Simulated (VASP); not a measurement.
# AgCl (F-43m) in VASP: dielectric tensor with r2SCAN

Aim: the dielectric tensor of AgCl with r2SCAN.

All numbers are computed with VASP 6.6.1; they aren't measurements. Logs are shortened: lines on timing, memory, paths and dates and some standing lists are left out, and cuts for length are marked.

### 1 The cell of the first run

Symmetry: F-43m, No. 216, cubic system. Conventional cell: a = 5.987 Å, b = 5.987 Å, c = 5.987 Å, α = 90.00°, β = 90.00°, γ = 90.00°. Ag (site symmetry -43m) has 4 Cl at 2.59 Å within 3.4 Å. Cl (site symmetry -43m) has 4 Ag at 2.59 Å within 3.4 Å.

### 2 Dielectric tensor, r2SCAN

File INCAR:

```
SYSTEM = AgCl
PREC = Accurate
ENCUT = 520
EDIFF = 1E-8
ISMEAR = 0
SIGMA = 0.01
LREAL = .FALSE.
LASPH = .TRUE.
NELM = 80
ALGO = Normal
ISIF = 2
LWAVE = .FALSE.
LCHARG = .FALSE.
METAGGA = R2SCAN
LMIXTAU = .TRUE.
LCALCEPS = .TRUE.
```

File KPOINTS:

```
regular mesh
0
G
  6 6 6
  0 0 0
```

File POSCAR:

```
AgCl
1.0
    0.0000000000      2.9932645783      2.9932645783
    2.9932645783      0.0000000000      2.9932645783
    2.9932645783      2.9932645783      0.0000000000
Ag Cl
1 1
Direct
    0.0000000000      0.0000000000      0.0000000000
    0.2500000000      0.2500000000      0.2500000000
```

Potentials or basis: VASP PAW PBE potentials, release 64 (Ag, Cl).

Started as:

```
> cat potpaw_PBE.64/Ag/POTCAR potpaw_PBE.64/Cl/POTCAR > POTCAR
> mpirun -np 1 vasp_std > vasp.out
```

OUTCAR:

```text
SYSTEM = AgCl
   PREC = Accurate
   ENCUT = 520
   EDIFF = 1E-8
   ISMEAR = 0
   LREAL = .FALSE.
   LASPH = .TRUE.
   NELM = 80
   ISIF = 2
   METAGGA = R2SCAN

 ion  position               nearest neighbor table
   1  0.000  0.000  0.000-   2 2.59   2 2.59   2 2.59   2 2.59
   2  0.250  0.250  0.250-   1 2.59   1 2.59   1 2.59   1 2.59

  LATTYP: Found a face centered cubic cell.
 ALAT       =     5.9865291566

  Lattice vectors:

 A1 = (   0.0000000000,   2.9932645783,   2.9932645783)
 A2 = (   2.9932645783,   0.0000000000,   2.9932645783)
 A3 = (   2.9932645783,   2.9932645783,   0.0000000000)

Analysis of symmetry for initial positions (statically):
=====================================================================
 Subroutine PRICEL returns:
 Original cell was already a primitive cell.

 Routine SETGRP: Setting up the symmetry group for a
 face centered cubic supercell.

 Subroutine GETGRP returns: Found 24 space group operations
 (whereof 24 operations were pure point group operations)
 out of a pool of 48 trial point group operations.

The static configuration has the point symmetry T_d .

Analysis of symmetry for dynamics (positions and initial velocities):
=====================================================================
 Subroutine PRICEL returns:
 Original cell was already a primitive cell.

 Routine SETGRP: Setting up the symmetry group for a
 face centered cubic supercell.

 Subroutine GETGRP returns: Found 24 space group operations
 (whereof 24 operations were pure point group operations)
 out of a pool of 48 trial point group operations.

The dynamic configuration has the point symmetry T_d .

 Subroutine INISYM returns: Found 24 space group operations
 (whereof 24 operations are pure point group operations),
 and found     1 'primitive' translations

----------------------------------------------------------------------------------------

                                     Primitive cell

  volume of cell :      53.6371

  direct lattice vectors                    reciprocal lattice vectors
     0.000000000  2.993264578  2.993264578    -0.167041699  0.167041699  0.167041699
     2.993264578  0.000000000  2.993264578     0.167041699 -0.167041699  0.167041699
     2.993264578  2.993264578  0.000000000     0.167041699  0.167041699 -0.167041699

  length of vectors
     4.233115362  4.233115362  4.233115362     0.289324709  0.289324709  0.289324709

  position of ions in fractional coordinates (direct lattice)
     0.000000000  0.000000000  0.000000000
     0.250000000  0.250000000  0.250000000

  ion indices of the primitive-cell ions
   primitive index   ion index
                 1           1
                 2           2

----------------------------------------------------------------------------------------

 KPOINTS: regular mesh

Automatic generation of k-mesh.
 Grid dimensions read from file:
 generate k-points for:    6    6    6

 Generating k-lattice:

  Cartesian coordinates                     Fractional coordinates (reciprocal lattice)
    -0.027840283  0.027840283  0.027840283     0.166666667  0.000000000  0.000000000
     0.027840283 -0.027840283  0.027840283     0.000000000  0.166666667  0.000000000
     0.027840283  0.027840283 -0.027840283     0.000000000  0.000000000  0.166666667

  Length of vectors
     0.048220785  0.048220785  0.048220785

  Shift w.r.t. Gamma in fractional coordinates (k-lattice)
     0.000000000  0.000000000  0.000000000

 Subroutine IBZKPT returns following result:
 ===========================================

 Found     16 irreducible k-points:

 Following reciprocal coordinates:
            Coordinates               Weight
  0.000000  0.000000  0.000000      1.000000
  0.166667  0.000000  0.000000      8.000000
  0.333333  0.000000  0.000000      8.000000
  0.500000  0.000000  0.000000      4.000000
  0.166667  0.166667  0.000000      6.000000
  0.333333  0.166667  0.000000     24.000000
[... 8 lines left out ...]
 -0.333333  0.333333  0.166667     24.000000
 -0.333333  0.500000  0.166667     12.000000
   k-points           NKPTS =     16   k-points in BZ     NKDIM =     16   number of bands    NBANDS=     13
   number of dos      NEDOS =    301   number of ions     NIONS =      2
   total plane-waves  NPLWV =  32768
   dimension x,y,z NGX =    32 NGY =   32 NGZ =   32
   dimension x,y,z NGXF=    64 NGYF=   64 NGZF=   64
   ions per type =               1   1
   NGX,Y,Z   is equivalent  to a cutoff of  12.57, 12.57, 12.57 a.u.
   NGXF,Y,Z  is equivalent  to a cutoff of  25.13, 25.13, 25.13 a.u.
 SYSTEM =  AgCl
   PREC   = accura    normal or accurate (medium, high low for compatibility)
   ISTART =      0    job   : 0-new  1-cont  2-samecut
   ICHARG =      2    charge: 1-file 2-atom 10-const
   ISPIN  =      1    spin polarized calculation?
   LNONCOLLINEAR =      F non collinear calculations
   LSORBIT =      F    spin-orbit coupling
   LASPH  =      T    aspherical Exc in radial PAW
   ENCUT  =  520.0 eV  38.22 Ry    6.18 a.u.   7.87  7.87  7.87*2*pi/ulx,y,z
   NELM   =     80;   NELMIN=  2; NELMDL= -5     # of ELM steps
   EDIFF  = 0.1E-07   stopping-criterion for ELM
   LREAL  =      F    real-space projection
   EDIFFG = 0.1E-06   stopping-criterion for IOM
   NSW    =      0    number of steps for IOM
   IBRION =     -1    ionic relax: 0-MD 1-quasi-New 2-CG
   NFREE  =      0    steps in history (QN), initial steepest desc. (CG)
   ISIF   =      2    stress and relaxation
   ISYM   =      2    0-nonsym 1-usesym 2-fastsym
   POTIM  = 0.5000    time-step for ionic-motion
   TEBEG  =    0.0;   TEEND  =   0.0 temperature during run
   PSTRESS=    0.0 pullay stress
   NELECT =      18.0000    total number of electrons
   NUPDOWN=      -1.0000    fix difference up-down
   EMIN   =  10.00;   EMAX   =-10.00  energy-range for DOS
   EFERMI =   0.00;   METHOD = LEGACY
   ISMEAR =     0;   SIGMA  =   0.01  broadening in eV -4-tet -1-fermi 0-gaus
   EFERMI_NEDOS =   21; number of points for ismear=-14 and -15
   IALGO  =     38    algorithm
   IMIX   =      4    mixing-type and parameters
     AMIX     =   0.40;   BMIX     =  1.00
     AMIX_MAG =   1.60;   BMIX_MAG =  1.00
  volume/ion in A,a.u.               =      26.82       180.98
  Fermi-wavevector in a.u.,A,eV,Ry     =   1.137655  2.149856 17.609460  1.294259
  Thomas-Fermi vector in A             =   2.274360
   LORBIT       =      0    0 simple, 1 ext, 2 COOP (PROOUT), +10 PAW based schemes
   METAGGA = R2SCAN    functional components
   LHFCALC =     F    Hartree Fock is set to
   AEXX    =    0.0000 exact exchange contribution
   IVDW    =     0    specifies the selected vdW correction
   LEPSILON=     F    determine dielectric tensor
   LRPA    =     F    only Hartree local field effects (RPA)
   LRPA       =     F
 non-spin polarized calculation
 Gauss-broadening in eV      SIGMA  =   0.01
  energy-cutoff  :      520.00
  volume of cell :       53.64
 maximum number of plane-waves:      1464
   NGX = 15   NGY = 15   NGZ = 15

 Total electronic dipole moment: p[elc]=(    -0.00335    -0.00335    -0.00335 ) |e| Angst

 number of electron      17.9999995 magnetization

 Free energy of the ion-electron system (eV)
  ---------------------------------------------------
  ext. energy  EPLUGINS =         0.00000000
  ---------------------------------------------------
  free energy    TOTEN  =       -28.54384700 eV

  energy without entropy =      -28.54384700  energy(sigma->0) =      -28.54384700

 E-fermi :   1.5223     XC(G=0):  -9.1052

 val. band max:        1.4717944707   @ k =   0.0000   0.0000   0.0000
 cond. band min:   10000.0000000000   @ k =   0.0000   0.0000   0.0000
 fundamental gap:   9998.5282055293
 Fermi energy:         1.5222744132

 k-point     1 :       0.0000    0.0000    0.0000
  band No.  band energies     occupation
      1     -14.0605      2.00000
      2      -2.7494      2.00000
      3      -2.7492      2.00000
      4      -2.7490      2.00000
      5      -0.6561      2.00000
      6      -0.6561      2.00000
      7       1.4717      2.00000
      8       1.4718      2.00000
      9       1.4718      2.00000
     10   10000.0000      0.00000
     11   10000.0000      0.00000
     12   10000.0000      0.00000
     13   10000.0000      0.00000

 k-point     2 :       0.1667    0.0000    0.0000
  band No.  band energies     occupation
      1     -14.0167      2.00000
      2      -2.8102      2.00000
      3      -2.6970      2.00000
      4      -2.6967      2.00000
      5      -0.6616      2.00000
      6      -0.6615      2.00000
      7       0.8692      2.00000
      8       1.3424      2.00000
      9       1.3425      2.00000
     10   10000.0000      0.00000
     11   10000.0000      0.00000
     12   10000.0000      0.00000
     13   10000.0000      0.00000

 k-point     3 :       0.3333    0.0000    0.0000
  band No.  band energies     occupation
      1     -13.9278      2.00000
      2      -2.8452      2.00000
      3      -2.5965      2.00000
      4      -2.5960      2.00000
      5      -0.6334      2.00000
      6      -0.6331      2.00000
      7      -0.0500      2.00000
      8       1.0561      2.00000
      9       1.0563      2.00000
     10   10000.0000      0.00000
     11   10000.0000      0.00000
     12   10000.0000      0.00000
     13   10000.0000      0.00000
[... 305 lines left out ...]
 k-point    23 :       0.0000    0.1667    0.1667
  band No.  band energies     occupation
      1     -14.0022      2.00000
      2      -2.8753      2.00000
      3      -2.6507      2.00000
      4      -2.6507      2.00000
      5      -0.7159      2.00000
      6      -0.6188      2.00000
      7       0.9772      2.00000
      8       1.1507      2.00000
      9       1.1507      2.00000
     10   10000.0000      0.00000
     11   10000.0000      0.00000
     12   10000.0000      0.00000
     13   10000.0000      0.00000

 k-point    24 :       0.0000    0.3333    0.1667
  band No.  band energies     occupation
      1     -13.9286      2.00000
      2      -2.9134      2.00000
      3      -2.5611      2.00000
      4      -2.5386      2.00000
      5      -0.7210      2.00000
      6      -0.5850      2.00000
      7       0.2250      2.00000
      8       0.8407      2.00000
      9       0.9376      2.00000
     10   10000.0000      0.00000
     11   10000.0000      0.00000
     12   10000.0000      0.00000
     13   10000.0000      0.00000

 [... further k-points ...]

------------------------ aborting loop because EDIFF is reached ----------------------------------------

            Ionic dipole moment: p[ion]=(    10.47643    10.47643    10.47643 ) |e| Angst

 Total electronic dipole moment: p[elc]=(    -0.00335    -0.00335     0.00398 ) |e| Angst

 MACROSCOPIC STATIC DIELECTRIC TENSOR (including local field effects)
 ------------------------------------------------------
           3.474791    -0.000000     0.000000
          -0.000000     3.474791    -0.000000
           0.000000    -0.000000     3.474791
 ------------------------------------------------------

 PIEZOELECTRIC TENSOR (including local field effects) (e Angst)
          XX          YY          ZZ          XY          YZ          ZX
  --------------------------------------------------------------------------------
  x    -0.00000     0.00000     0.00000     0.00000    -1.09860     0.00000
  y    -0.00000     0.00000    -0.00000     0.00000     0.00000    -1.09860
  z     0.00000     0.00000    -0.00000    -1.09860    -0.00000     0.00000

 PIEZOELECTRIC TENSOR (including local field effects) (C/m^2)
          XX          YY          ZZ          XY          YZ          ZX
  --------------------------------------------------------------------------------
  x    -0.00000     0.00000     0.00000     0.00000    -0.32816     0.00000
  y    -0.00000     0.00000    -0.00000     0.00000     0.00000    -0.32816
  z     0.00000     0.00000    -0.00000    -0.32816    -0.00000     0.00000

 BORN EFFECTIVE CHARGES (including local field effects) (in |e|, cummulative output)
 ---------------------------------------------------------------------------------
 ion    1
    1     1.21335    -0.00000    -0.00000
    2     0.00000     1.21335    -0.00000
    3    -0.00000    -0.00000     1.21335
 ion    2
    1    -1.21335     0.00000    -0.00000
    2     0.00000    -1.21335    -0.00000
    3     0.00000     0.00000    -1.21335

  FORCE on cell =-STRESS in cart. coord.  units (eV):
  Direction    XX          YY          ZZ          XY          YZ          ZX
  --------------------------------------------------------------------------------------
  -------------------------------------------------------------------------------------
  Total       -0.0253837     -0.0253837     -0.0253837     -0.0000000     -0.0000000     -0.0000000
  in kB       -0.7582298     -0.7582298     -0.7582298     -0.0000000     -0.0000000     -0.0000000
  external PRESSURE =      -0.7582298 kB  Pullay stress =       0.0000000 kB

 VOLUME and BASIS-vectors are now :
 -----------------------------------------------------------------------------
  energy-cutoff  :      520.00
  volume of cell :       53.64
      direct lattice vectors                 reciprocal lattice vectors
     0.000000000  2.993264578  2.993264578    -0.167041699  0.167041699  0.167041699
     2.993264578  0.000000000  2.993264578     0.167041699 -0.167041699  0.167041699
     2.993264578  2.993264578  0.000000000     0.167041699  0.167041699 -0.167041699

 POSITION                                       TOTAL-FORCE (eV/Angst)
 -----------------------------------------------------------------------------------
      0.00000      0.00000      0.00000         0.000000      0.000000      0.000000
      1.49663      1.49663      1.49663        -0.000000     -0.000000     -0.000000
 -----------------------------------------------------------------------------------
    total drift:                                0.000006      0.000006      0.000006

  FREE ENERGIE OF THE ION-ELECTRON SYSTEM (eV)
  ---------------------------------------------------
  free  energy   TOTEN  =       -28.5438470014 eV

  energy  without entropy=      -28.5438470014  energy(sigma->0) =      -28.54384700
```

It took 32 min on 1 thread of Intel Xeon 8259CL, shared host; peak memory 0.37 GiB.

Results:

```
Band gap on the k mesh                  : 1.60 eV
Electronic dielectric tensor (diagonal) : 3.47
Born charges (mean of the diagonal)     : Ag +1.21; Cl -1.21 e
```

Levels at points of the mesh, in eV from the valence-band top:
```tsv
k point	band 6	band 7	band 8	band 9	band 10	band 11	band 12	band 13
(0.00, 0.00, 0.00)	-2.13	0.00	0.00	0.00	1.60	8.67	8.67	8.67
(0.50, 0.00, 0.00)	-2.06	-1.97	-0.58	-0.58	4.21	6.99	8.95	8.95
(0.50, 0.50, 0.00)	-1.98	-1.70	-1.37	-1.37	5.08	5.96	8.95	11.33
```

Electronic dielectric tensor:
```
3.47 0.00 0.00
0.00 3.47 0.00
0.00 0.00 3.47
```

Born effective charge tensors (e):
atom 1, Ag
```
1.21 0.00 0.00
0.00 1.21 0.00
0.00 0.00 1.21
```
atom 2, Cl
```
-1.21  0.00  0.00
 0.00 -1.21  0.00
 0.00  0.00 -1.21
```

Dipole moments of the cell (e·Å, modulo the quantum; the electronic one includes what the last applied field induces): ionic 10.476, 10.476, 10.476; electronic -0.003, -0.003, 0.004

Caveat: the structure was generated, so it needn't be the stable form of AgCl; the PAW data sets were made with another functional, which shifts forces and pressure a little.

Where the log of VASP gives a gap of about 10000 eV, its empty bands hold a placeholder energy. The results here don't use that gap.

A field or a displacement lowers the symmetry, so a later listing in VASP's log can have more k points than the NKPTS at its start.

A closer look at the VASP input:

There is a warning in the output of the VASP run above:

```
One or more components of EFIELD_PEAD are too large for comfort. In
all probability, you are too near to the onset of Zener tunneling.
Possible SOLUTIONS:
) Choose a smaller electric field.
) Use a less dense grid of k-points.
```

The finite field is too strong for this gap and k mesh. Near the onset of Zener tunnelling the polarised state is no longer stable, and the response needn't be linear. A weaker field also needs a tight EDIFF, as the signal shrinks with it.

The run was repeated with this line in the INCAR, all else as before:

```
EFIELD_PEAD = 0.002 0.002 0.002
```

The warning no longer appears.

|  | first run | second run |
| --- | --- | --- |
| electronic dielectric constant, mean of the diagonal | 3.47 | 3.45 |
| largest Born charge in size, mean of the diagonal (e) | 1.21 | 1.32 |

With the change the largest Born charge rises by 0.11 e. The weaker field's signal is nearer the noise of the electronic convergence, so the difference is a guide to the uncertainty rather than a correction.

Both runs used VASP 6.6.1, the later one in a build with local bug fixes that don't change this comparison. The second took 16 min on one core of an Intel Xeon Platinum 8375C, on a shared host.
